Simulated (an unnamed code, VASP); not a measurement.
## WO2: VASP beside the unnamed code

One calculation is typed for both programs; each brings its own data sets. How far apart do they land? The cell is taken from a series of runs on this material, whose earlier steps may have relaxed, scaled, displaced or heated it; both programs get it as it stands.

Method: plane waves, with VASP 6.6.1 beside it; LDA, in the unnamed code.

### Step 1. The structure

The cell holds 3 atoms: 1 W and 2 O. Cell: a = 2.883 Å, b = 2.862 Å, c = 28.308 Å, α = 90.0°, β = 90.0°, γ = 120.2°. Vacuum lies along c.

### Step 2. VASP: zone-centre phonons, LDA, pair 1

Second derivatives magnify differences that forces hide, and they need a tight electronic threshold.

Lines of VASP's logs that name or quote its potential files are left out.

Input file INCAR:

```
SYSTEM = WO2
PREC = Accurate
ENCUT = 600
EDIFF = 1E-08
NELM = 120
ISMEAR = 1
SIGMA = 0.2
LREAL = .FALSE.
ALGO = Normal
GGA = CA
NBANDS = 15
LASPH = .TRUE.
LORBIT = 11
LWAVE = .FALSE.
LCHARG = .FALSE.
ISIF = 2
LDIPOL = .TRUE.
IDIPOL = 3
DIPOL = 0.5 0.5 0.353
LVHAR = .TRUE.
IBRION = 8
GGA_COMPAT = .FALSE.
NELMDL = -8
KPAR = 2
```

Input file POSCAR:

```
WO2
1.0
    2.8831029965      0.0000000000      0.0000000000
   -1.4415514983      2.4721192442      0.0000000000
    0.0000000000      0.0000000000     28.3080000000
W O
1 2
Direct
    0.0000000000      0.0000000000      0.3532570298
    0.3358274006      0.6716548011      0.3947653266
    0.6641725994      0.3283451989      0.3117487330
```

Input file KPOINTS:

```
Automatic mesh
0
Gamma
18 18 1
0 0 0
```

Potentials, in the order of the species: W and O (LDA family, release 64).

On the command line:

```console
$ mpirun -np 2 vasp_std
```

Numbers of over 12 decimals in the logs are rounded to 6 here.

The log of the run:

```text
[banner, memory and clock lines left out]
running    2 mpi-ranks, on    1 nodes
 distrk:  each k-point on    1 cores,    2 groups
 distr:  one band on    1 cores,    1 groups

 POSCAR found type information on POSCAR W O
 POSCAR found :  2 types and       3 ions
 LDA part: xc-table for (Slater(with rela. corr.)+CA(PZ))
 , standard interpolation
 POSCAR, INCAR and KPOINTS ok, starting setup
 FFT: planning ... GRIDC
 FFT: planning ... GRID_SOFT
 FFT: planning ... GRID
 WAVECAR not read
 entering main loop
       N       E                     dE             d eps       ncg     rms          rms(c)
DAV:   1     0.176665512224E+03    0.17667E+03   -0.69949E+03  2738   0.983E+02
DAV:   2    -0.118823920995E+02   -0.18855E+03   -0.17432E+03  4868   0.214E+02
DAV:   3    -0.346797990588E+02   -0.22797E+02   -0.22547E+02  3864   0.976E+01
DAV:   4    -0.350578455006E+02   -0.37805E+00   -0.37647E+00  3685   0.147E+01
DAV:   5    -0.350625356184E+02   -0.46901E-02   -0.46814E-02  3661   0.148E+00
DAV:   6    -0.350626216555E+02   -0.86037E-04   -0.86022E-04  3761   0.198E-01
DAV:   7    -0.350626239716E+02   -0.23161E-05   -0.23163E-05  3822   0.271E-02
DAV:   8    -0.350626240541E+02   -0.82515E-07   -0.82526E-07  3830   0.459E-03    0.389E+01
DAV:   9    -0.309117819869E+02    0.41508E+01   -0.17464E+01  3626   0.375E+01    0.130E+01
DAV:  10    -0.306623076414E+02    0.24947E+00   -0.37554E+00  3283   0.191E+01    0.131E+01
DAV:  11    -0.304130685833E+02    0.24924E+00   -0.62784E-01  3640   0.829E+00    0.404E+00
DAV:  12    -0.303996649857E+02    0.13404E-01   -0.60232E-02  3318   0.250E+00    0.896E-01
DAV:  13    -0.303997049023E+02   -0.39917E-04   -0.19725E-03  3962   0.360E-01    0.453E-01
DAV:  14    -0.303995922959E+02    0.11261E-03   -0.88181E-04  3227   0.243E-01    0.206E-01
[...]
DAV:  22    -0.303996955884E+02   -0.69439E-06   -0.77087E-09  3169   0.389E-04    0.518E-04
DAV:  23    -0.303996965164E+02   -0.92804E-06   -0.24320E-08  2936   0.561E-04    0.720E-04
DAV:  24    -0.303996969842E+02   -0.46772E-06   -0.15021E-08  3205   0.419E-04    0.529E-05
DAV:  25    -0.303996970769E+02   -0.92715E-07   -0.70421E-10  3052   0.128E-04    0.635E-05
DAV:  26    -0.303996971265E+02   -0.49675E-07   -0.48424E-10  2849   0.983E-05    0.287E-05
DAV:  27    -0.303996971515E+02   -0.24998E-07   -0.14304E-10  2534   0.739E-05    0.593E-05
DAV:  28    -0.303996971679E+02   -0.16375E-07   -0.45813E-11  2702   0.519E-05    0.895E-06
DAV:  29    -0.303996971711E+02   -0.32069E-08    0.30320E-11  2947   0.271E-05
   1 F= -.30399697E+02 E0= -.30399418E+02  d E =-.838842E-03
 Linear response reoptimize wavefunctions to high precision
DAV:   1    -0.303996971719E+02   -0.75192E-09    0.43201E-11  3276   0.135E-05
DAV:   2    -0.303996971719E+02    0.54570E-11    0.45957E-11  2667   0.434E-06
 Linear response DOF=           6
 Linear response progress:
  Degree of freedom:   1/  6
       N       E                     dE             d eps       ncg     rms          rms(c)
RMM:   1    -0.109744858155E+00   -0.10974E+00   -0.85528E-02  6142   0.208E+00
RMM:   2    -0.104808506096E+00    0.49364E-02   -0.48809E-03  4284   0.493E-01    0.175E-01
RMM:   3    -0.104365285334E+00    0.44322E-03   -0.29151E-04  4272   0.968E-02    0.101E-01
RMM:   4    -0.104327958761E+00    0.37327E-04   -0.34548E-04  4287   0.115E-01    0.110E-02
RMM:   5    -0.104380468693E+00   -0.52510E-04   -0.38192E-06  4644   0.121E-02    0.266E-03
RMM:   6    -0.104388429743E+00   -0.79610E-05   -0.38467E-07  4650   0.328E-03    0.684E-04
RMM:   7    -0.104388386744E+00    0.43000E-07   -0.37091E-08  4828   0.899E-04    0.232E-04
RMM:   8    -0.104388563991E+00   -0.17725E-06   -0.46752E-09  4772   0.229E-04    0.400E-05
RMM:   9    -0.104388515046E+00    0.48945E-07   -0.69817E-10  4975   0.504E-05    0.124E-05
RMM:  10    -0.104388549552E+00   -0.34506E-07    0.33381E-08  4722   0.209E-05    0.189E-06
RMM:  11    -0.104388553519E+00   -0.39671E-08    0.57857E-09  4766   0.656E-06    0.693E-07
 first order change of Fermi-energy   0.26105E-02
 force on displaced ion       1 direction 1 : -13.417   0.000   0.000
 Linear response progress:
  Degree of freedom:   2/  6
       N       E                     dE             d eps       ncg     rms          rms(c)
RMM:   1    -0.110713841957E+00   -0.11071E+00   -0.92287E-02  6113   0.208E+00
RMM:   2    -0.105067365779E+00    0.56465E-02   -0.51105E-03  4283   0.496E-01    0.173E-01
RMM:   3    -0.104569368922E+00    0.49800E-03   -0.29766E-04  4293   0.992E-02    0.993E-02
RMM:   4    -0.104488641309E+00    0.80728E-04   -0.37846E-04  4367   0.119E-01    0.123E-02
RMM:   5    -0.104511144582E+00   -0.22503E-04   -0.53283E-06  4764   0.141E-02    0.761E-03
RMM:   6    -0.104548791600E+00   -0.37647E-04   -0.89027E-07  4564   0.638E-03    0.115E-03
RMM:   7    -0.104547875295E+00    0.91630E-06   -0.49197E-08  4724   0.159E-03    0.246E-04
RMM:   8    -0.104547633462E+00    0.24183E-06   -0.11820E-08  4913   0.342E-04    0.144E-04
RMM:   9    -0.104547558897E+00    0.74565E-07   -0.14558E-08  4893   0.137E-04    0.232E-05
RMM:  10    -0.104547532352E+00    0.26545E-07    0.85606E-09  4904   0.363E-05    0.956E-06
RMM:  11    -0.104547548362E+00   -0.16011E-07    0.23283E-09  4884   0.303E-05    0.397E-06
[...]
RMM:   3    -0.151108475275E+00    0.56412E-02   -0.15149E-02  4629   0.584E-01    0.369E-01
RMM:   4    -0.148873872426E+00    0.22346E-02   -0.28413E-03  4437   0.347E-01    0.136E-01
RMM:   5    -0.148223884356E+00    0.64999E-03   -0.34482E-03  4763   0.357E-01    0.333E-02
RMM:   6    -0.148517237691E+00   -0.29335E-03   -0.98941E-05  4540   0.556E-02    0.156E-02
RMM:   7    -0.148599784928E+00   -0.82547E-04   -0.27226E-05  4631   0.282E-02    0.493E-03
RMM:   8    -0.148774027060E+00   -0.17424E-03   -0.38092E-05  4775   0.260E-02    0.179E-03
RMM:   9    -0.148798374068E+00   -0.24347E-04   -0.39565E-06  4944   0.749E-03    0.111E-03
RMM:  10    -0.148827318081E+00   -0.28944E-04   -0.33451E-06  4862   0.596E-03    0.553E-04
RMM:  11    -0.148829931975E+00   -0.26139E-05   -0.79698E-07  5092   0.279E-03    0.348E-04
RMM:  12    -0.148828596708E+00    0.13353E-05   -0.89159E-08  5075   0.142E-03    0.199E-04
RMM:  13    -0.148825320414E+00    0.32763E-05   -0.84176E-08  5129   0.937E-04    0.138E-04
RMM:  14    -0.148817966458E+00    0.73540E-05   -0.39465E-07  5206   0.812E-04    0.692E-05
RMM:  15    -0.148815097631E+00    0.28688E-05   -0.21407E-07  5014   0.302E-04    0.329E-05
RMM:  16    -0.148812525341E+00    0.25723E-05   -0.91419E-08  5094   0.256E-04    0.169E-05
RMM:  17    -0.148811513733E+00    0.10116E-05   -0.17729E-07  5070   0.163E-04    0.470E-06
RMM:  18    -0.148811375785E+00    0.13795E-06   -0.69274E-08  5029   0.593E-05    0.299E-06
RMM:  19    -0.148811314405E+00    0.61381E-07   -0.71211E-08  4984   0.426E-05    0.104E-06
RMM:  20    -0.148811371787E+00   -0.57383E-07   -0.36669E-08  4468   0.158E-05    0.121E-06
RMM:  21    -0.148811435303E+00   -0.63516E-07   -0.25382E-08  4919   0.136E-05    0.110E-06
RMM:  22    -0.148811519129E+00   -0.83826E-07   -0.21354E-08  4511   0.932E-06    0.197E-07
RMM:  23    -0.148811537061E+00   -0.17932E-07   -0.13581E-08  4392   0.599E-06    0.149E-07
RMM:  24    -0.148811543575E+00   -0.65143E-08   -0.13675E-08  3991   0.523E-06    0.341E-08
 first order change of Fermi-energy   0.13731E+00
 force on displaced ion       1 direction 3 :   0.000  -0.106 -30.569
 Linear response progress:
  Degree of freedom:   4/  6
       N       E                     dE             d eps       ncg     rms          rms(c)
RMM:   1    -0.350506392468E+00   -0.35051E+00    0.30317E-01 10190   0.434E+00
RMM:   2    -0.345389716836E+00    0.51167E-02   -0.71898E-03  7505   0.675E-01    0.273E-01
RMM:   3    -0.346506097602E+00   -0.11164E-02   -0.47333E-04  7196   0.145E-01    0.156E-01
RMM:   4    -0.348118503179E+00   -0.16124E-02   -0.31909E-04  6835   0.129E-01    0.167E-02
RMM:   5    -0.347993037627E+00    0.12547E-03   -0.14638E-05  8257   0.263E-02    0.367E-03
RMM:   6    -0.347939036751E+00    0.54001E-04   -0.86925E-07  7652   0.622E-03    0.117E-03
RMM:   7    -0.347935243983E+00    0.37928E-05   -0.10123E-07  8866   0.173E-03    0.730E-04
RMM:   8    -0.347935078410E+00    0.16557E-06   -0.94726E-08  8838   0.608E-04    0.234E-04
RMM:   9    -0.347935122709E+00   -0.44299E-07   -0.31854E-08  9069   0.165E-04    0.654E-05
RMM:  10    -0.347935123718E+00   -0.10095E-08    0.19151E-10  8799   0.512E-05    0.270E-05
 first order change of Fermi-energy  -0.11237E-02
 force on displaced ion       2 direction 1 :  -8.661  -0.078  -0.018
 Linear response progress:
  Degree of freedom:   5/  6
       N       E                     dE             d eps       ncg     rms          rms(c)
RMM:   1    -0.350134806525E+00   -0.35013E+00    0.29982E-01  5717   0.434E+00
RMM:   2    -0.344893023672E+00    0.52418E-02   -0.74188E-03  4166   0.679E-01    0.268E-01
RMM:   3    -0.346031197720E+00   -0.11382E-02   -0.48552E-04  4005   0.145E-01    0.153E-01
RMM:   4    -0.347638722925E+00   -0.16075E-02   -0.30962E-04  3763   0.126E-01    0.168E-02
RMM:   5    -0.347524753457E+00    0.11397E-03   -0.14153E-05  4657   0.260E-02    0.516E-03
RMM:   6    -0.347477020345E+00    0.47733E-04   -0.14334E-06  4506   0.746E-03    0.184E-03
RMM:   7    -0.347463772030E+00    0.13248E-04   -0.10033E-07  4674   0.210E-03    0.927E-04
RMM:   8    -0.347462902229E+00    0.86980E-06   -0.11410E-08  4958   0.536E-04    0.215E-04
RMM:   9    -0.347462440293E+00    0.46194E-06   -0.24687E-09  4735   0.151E-04    0.355E-05
RMM:  10    -0.347462433359E+00    0.69341E-08   -0.65127E-09  4968   0.475E-05    0.173E-05
 first order change of Fermi-energy   0.12630E+00
 force on displaced ion       2 direction 2 :   0.000  -8.633   0.049
 Linear response progress:
  Degree of freedom:   6/  6
       N       E                     dE             d eps       ncg     rms          rms(c)
RMM:   1    -0.434243618611E+00   -0.43424E+00    0.15756E-01  6631   0.470E+00
RMM:   2    -0.389013540180E+00    0.45230E-01   -0.17698E-02  4653   0.110E+00    0.667E-01
RMM:   3    -0.388576849593E+00    0.43669E-03   -0.11762E-02  4504   0.665E-01    0.434E-01
RMM:   4    -0.387606827047E+00    0.97002E-03   -0.39761E-03  4593   0.416E-01    0.270E-01
RMM:   5    -0.388365610917E+00   -0.75878E-03   -0.47673E-04  4616   0.135E-01    0.264E-02
RMM:   6    -0.388224942383E+00    0.14067E-03   -0.34803E-05  4672   0.353E-02    0.156E-02
RMM:   7    -0.388167225480E+00    0.57717E-04   -0.97193E-06  4667   0.216E-02    0.288E-03
RMM:   8    -0.388184683003E+00   -0.17458E-04   -0.66366E-07  4635   0.464E-03    0.154E-03
RMM:   9    -0.388228931658E+00   -0.44249E-04   -0.23227E-06  4832   0.650E-03    0.746E-04
RMM:  10    -0.388247882092E+00   -0.18950E-04   -0.10026E-06  5048   0.383E-03    0.443E-04
RMM:  11    -0.388247535807E+00    0.34629E-06   -0.34672E-07  4959   0.188E-03    0.272E-04
RMM:  12    -0.388243502070E+00    0.40337E-05   -0.14530E-07  5163   0.115E-03    0.114E-04
RMM:  13    -0.388238540189E+00    0.49619E-05   -0.27043E-08  5195   0.685E-04    0.566E-05
RMM:  14    -0.388234656720E+00    0.38835E-05   -0.10792E-07  5159   0.347E-04    0.406E-05
RMM:  15    -0.388231166500E+00    0.34902E-05   -0.24316E-07  5173   0.261E-04    0.150E-05
RMM:  16    -0.388229966189E+00    0.12003E-05   -0.67484E-08  4997   0.116E-04    0.930E-06
RMM:  17    -0.388229380993E+00    0.58520E-06   -0.79031E-08  5040   0.795E-05    0.407E-06
RMM:  18    -0.388229182064E+00    0.19893E-06   -0.46628E-08  5045   0.585E-05    0.211E-06
RMM:  19    -0.388229183939E+00   -0.18742E-08   -0.55099E-08  4894   0.299E-05    0.146E-06
 first order change of Fermi-energy  -0.27877E+01
 force on displaced ion       2 direction 3 :  -0.000   0.024 -22.890
 Linear response finished
```

Hardware: 2 MPI ranks of Intel Xeon Platinum 8259CL at 2.50GHz (Skylake/Cascade Lake), shared host.

OUTCAR, selected parts (step 2):

```text
ion  position               nearest neighbor table
   1  0.000  0.000  0.353-   3 2.03   2 2.03   3 2.03   2 2.03   3 2.03   2 2.03
   2  0.336  0.672  0.395-   1 2.03   1 2.03   1 2.03
   3  0.664  0.328  0.312-   1 2.03   1 2.03   1 2.03

  LATTYP: Found a base centered orthorhombic cell.
 ALAT       =     2.8831029965
 B/A-ratio  =     1.7149017896
 C/A-ratio  =     9.8185878321

 Subroutine GETGRP returns: Found  4 space group operations
 (whereof  2 operations were pure point group operations)

The static configuration has the point symmetry C_1h.
 The point group associated with its full space group is C_2h.

 Found     91 irreducible k-points:

   k-points           NKPTS =     91   k-points in BZ     NKDIM =     91   number of bands    NBANDS=     15

   dimension x,y,z NGX =    24 NGY =   24 NGZ =  240
   dimension x,y,z NGXF=    48 NGYF=   48 NGZF=  480

   ENCUT  =  600.0 eV  44.10 Ry    6.64 a.u.   5.76  5.72 56.54*2*pi/ulx,y,z

   NELECT =      18.0000    total number of electrons

 k-points in reciprocal lattice and weights: Automatic mesh
   0.00000000  0.00000000  0.00000000       0.003
   0.05555556  0.00000000  0.00000000       0.012
   0.11111111  0.00000000  0.00000000       0.012
   0.16666667 -0.00000000  0.00000000       0.012
   0.22222222  0.00000000  0.00000000       0.012
   0.27777778  0.00000000  0.00000000       0.012
   0.33333333  0.00000000  0.00000000       0.012
   0.38888889  0.00000000  0.00000000       0.012
   0.44444444  0.00000000  0.00000000       0.012
[...]
0.11111111  0.44444444  0.00000000       0.006
   0.00000000  0.50000000  0.00000000       0.003

 dipolmoment           0.000000      0.000000     -0.000000 electrons x Angstroem

 average (electrostatic) potential at core
       1 -51.9457       2 -82.0562       3 -82.0562

  Total       -0.2069756     -0.1465959      0.2781431      0.0000000     -0.0071414      0.0000000
  in kB       -1.6435806     -1.1641090      2.2087169      0.0000000     -0.0567094      0.0000000
  external PRESSURE =      -0.1996576 kB  Pullay stress =       0.0000000 kB

  energy-cutoff  :      600.00
  volume of cell :      201.76
      direct lattice vectors                 reciprocal lattice vectors
     2.883102996  0.000000000  0.000000000     0.346848517  0.202255616  0.000000000
    -1.441551498  2.472119244  0.000000000     0.000000000  0.404511232  0.000000000
     0.000000000  0.000000000 28.308000000     0.000000000  0.000000000  0.035325703

 POSITION                                       TOTAL-FORCE (eV/Angst)
 -----------------------------------------------------------------------------------
      0.00000      0.00000     10.00000         0.000000     -0.000000      0.000000
      0.00000      1.66041     11.17502         0.000000     -0.002899      0.154955
      1.44155      0.81171      8.82498        -0.000000      0.002899     -0.154955
 -----------------------------------------------------------------------------------
    total drift:                               -0.000000      0.000004     -0.000018

 Eigenvectors and eigenvalues of the dynamical matrix
 ----------------------------------------------------

   1 f  =   19.384177 THz   121.794376 2PiTHz  646.586548 cm-1    80.166479 meV
             X         Y         Z           dx          dy          dz
      0.000000  0.000000 10.000000     0.000000   -0.000874   -0.333039
      0.000000  1.660411 11.175017    -0.000000    0.000697    0.666740
      1.441551  0.811708  8.824983    -0.000000    0.000697    0.666740

   2 f  =   19.114035 THz   120.097021 2PiTHz  637.575566 cm-1    79.049260 meV
             X         Y         Z           dx          dy          dz
      0.000000  0.000000 10.000000    -0.000000    0.000000   -0.000000
      0.000000  1.660411 11.175017     0.000000   -0.004466    0.707093
      1.441551  0.811708  8.824983    -0.000000    0.004466   -0.707093

   3 f  =   12.737895 THz    80.034554 2PiTHz  424.890438 cm-1    52.679677 meV
             X         Y         Z           dx          dy          dz
      0.000000  0.000000 10.000000     0.000000    0.000000   -0.000000
      0.000000  1.660411 11.175017     0.707107   -0.000000   -0.000000
      1.441551  0.811708  8.824983    -0.707107    0.000000    0.000000

   4 f  =   12.625921 THz    79.331004 2PiTHz  421.155404 cm-1    52.216592 meV
             X         Y         Z           dx          dy          dz
      0.000000  0.000000 10.000000    -0.000000   -0.000000   -0.000000
      0.000000  1.660411 11.175017    -0.000000   -0.707093   -0.004466
      1.441551  0.811708  8.824983     0.000000    0.707093    0.004466

   5 f  =   11.061688 THz    69.502634 2PiTHz  368.978187 cm-1    45.747444 meV
             X         Y         Z           dx          dy          dz
      0.000000  0.000000 10.000000    -0.000000    0.384078    0.000333
      0.000000  1.660411 11.175017     0.000000   -0.652871    0.001017
      1.441551  0.811708  8.824983     0.000000   -0.652871    0.001017

   6 f  =   10.962398 THz    68.878781 2PiTHz  365.666250 cm-1    45.336816 meV
             X         Y         Z           dx          dy          dz
      0.000000  0.000000 10.000000    -0.385249   -0.000000   -0.000000
      0.000000  1.660411 11.175017     0.652527    0.000000   -0.000000
      1.441551  0.811708  8.824983     0.652527    0.000000   -0.000000

   7 f/i=    0.002558 THz     0.016070 2PiTHz    0.085316 cm-1     0.010578 meV
             X         Y         Z           dx          dy          dz
      0.000000  0.000000 10.000000     0.922813    0.000000    0.000000
      0.000000  1.660411 11.175017     0.272412    0.000000    0.000000
      1.441551  0.811708  8.824983     0.272412    0.000000    0.000000

   8 f/i=    0.011381 THz     0.071509 2PiTHz    0.379628 cm-1     0.047068 meV
             X         Y         Z           dx          dy          dz
      0.000000  0.000000 10.000000     0.000000   -0.923270   -0.007169
      0.000000  1.660411 11.175017     0.000000   -0.271580   -0.002112
      1.441551  0.811708  8.824983     0.000000   -0.271580   -0.002112

   9 f/i=    1.081280 THz     6.793884 2PiTHz   36.067624 cm-1     4.471813 meV
             X         Y         Z           dx          dy          dz
      0.000000  0.000000 10.000000     0.000000   -0.007465    0.942886
      0.000000  1.660411 11.175017     0.000000   -0.001588    0.235484
      1.441551  0.811708  8.824983     0.000000   -0.001588    0.235484

 ELASTIC MODULI CONTR FROM IONIC RELAXATION (kBar)
 Direction    XX          YY          ZZ          XY          YZ          ZX
 --------------------------------------------------------------------------------
 XX        -493.5851    -38.7221   -378.1942      0.0000    214.9862     -0.0000
 YY         -38.7221   -508.3912   -375.0626      0.0000   -221.3913      0.0000
 ZZ        -378.1942   -375.0626   -525.8447      0.0000      1.8853     -0.0000
 XY           0.0000      0.0000      0.0000   -239.4323      0.0000    247.7782
 YZ         214.9862   -221.3913      1.8853      0.0000   -205.9698      0.0000
 ZX          -0.0000      0.0000     -0.0000    247.7782      0.0000   -256.4149
 --------------------------------------------------------------------------------

 vacuum level on the upper side and lower side of the slab         1.928         1.928
```

This run has no spin polarisation, so a moment on W, if there is one, isn't seen. Energies printed during the response cycles are not total energies of the cell. The data set W keeps the semicore shell frozen, which is cheaper and a little less accurate.

### Rerun: the dipole correction in a response run

The input of VASP's phonon run in step 2 combines linear response (IBRION = 8) with the dipole correction (LDIPOL). VASP doesn't warn of that, but in this version the combination can spoil the modes that move atoms along the normal. The modes show it: a free slab can be moved in any direction at no cost, so three of them must be zero, yet only two lie within 10 cm⁻¹ of zero.

The rerun leaves the dipole correction out. Changes to INCAR:

```diff
-LDIPOL = .TRUE.
-IDIPOL = 3
-DIPOL = 0.5 0.5 0.353
-LVHAR = .TRUE.
-KPAR = 2
+KPAR = 8
```

KPAR shares the k points among the ranks. The runs side by side:

| run | LDIPOL |
| --- | --- |
| first run | on |
| rerun | off |
| finite displacements | on |

The modes in cm⁻¹, with imaginary ones negative and each column sorted, so that a row need not be the same vibration throughout:

| no. | first run | rerun | finite displacements |
| --- | --- | --- | --- |
| 1 | -36.1 | -0.5 | -0.2 |
| 2 | -0.4 | -0.2 | -0.2 |
| 3 | -0.1 | -0.1 | -0.1 |
| 4 | 365.7 | 365.7 | 365.9 |
| 5 | 369.0 | 369.0 | 368.2 |
| 6 | 421.2 | 421.2 | 422.3 |
| 7 | 424.9 | 424.9 | 424.8 |
| 8 | 637.6 | 587.3 | 589.8 |
| 9 | 646.6 | 635.2 | 635.0 |

Finite displacements (IBRION = 6) are an independent check, and do work with the dipole correction. Row by row, the rerun and that check differ by at most 2.5 cm⁻¹. The first run was on 2 MPI ranks of Intel Xeon Platinum 8259CL at 2.50GHz (Skylake/Cascade Lake), shared host. The new runs used another build of VASP 6.6.1, on 8 MPI ranks of AMD EPYC (Zen 4) in a virtual machine, shared host.

Row by row, the first run and the rerun differ most at no. 1 (-36.1 against -0.5 cm⁻¹) and no. 8 (637.6 against 587.3 cm⁻¹). These values supersede the first ones. Other numbers and conclusions above still rest on the first settings, and may be off too.

(Part 1 of 2 ends here.)

[Lines on the potential files, build, host, timing and source positions are cut from VASP's logs without a mark.]

[Logs are printed without paths, hosts, clocks, repeated set-up lines and the standing remarks that a program may print on its own settings, such as how far it seeks lower states.]

[Hosts, paths, dates, database ids (printed as entryN), source tags and the programs' standing remarks are cut or masked in the printed files.]

[VASP runs that did not converge can be left out without a line of their own.]
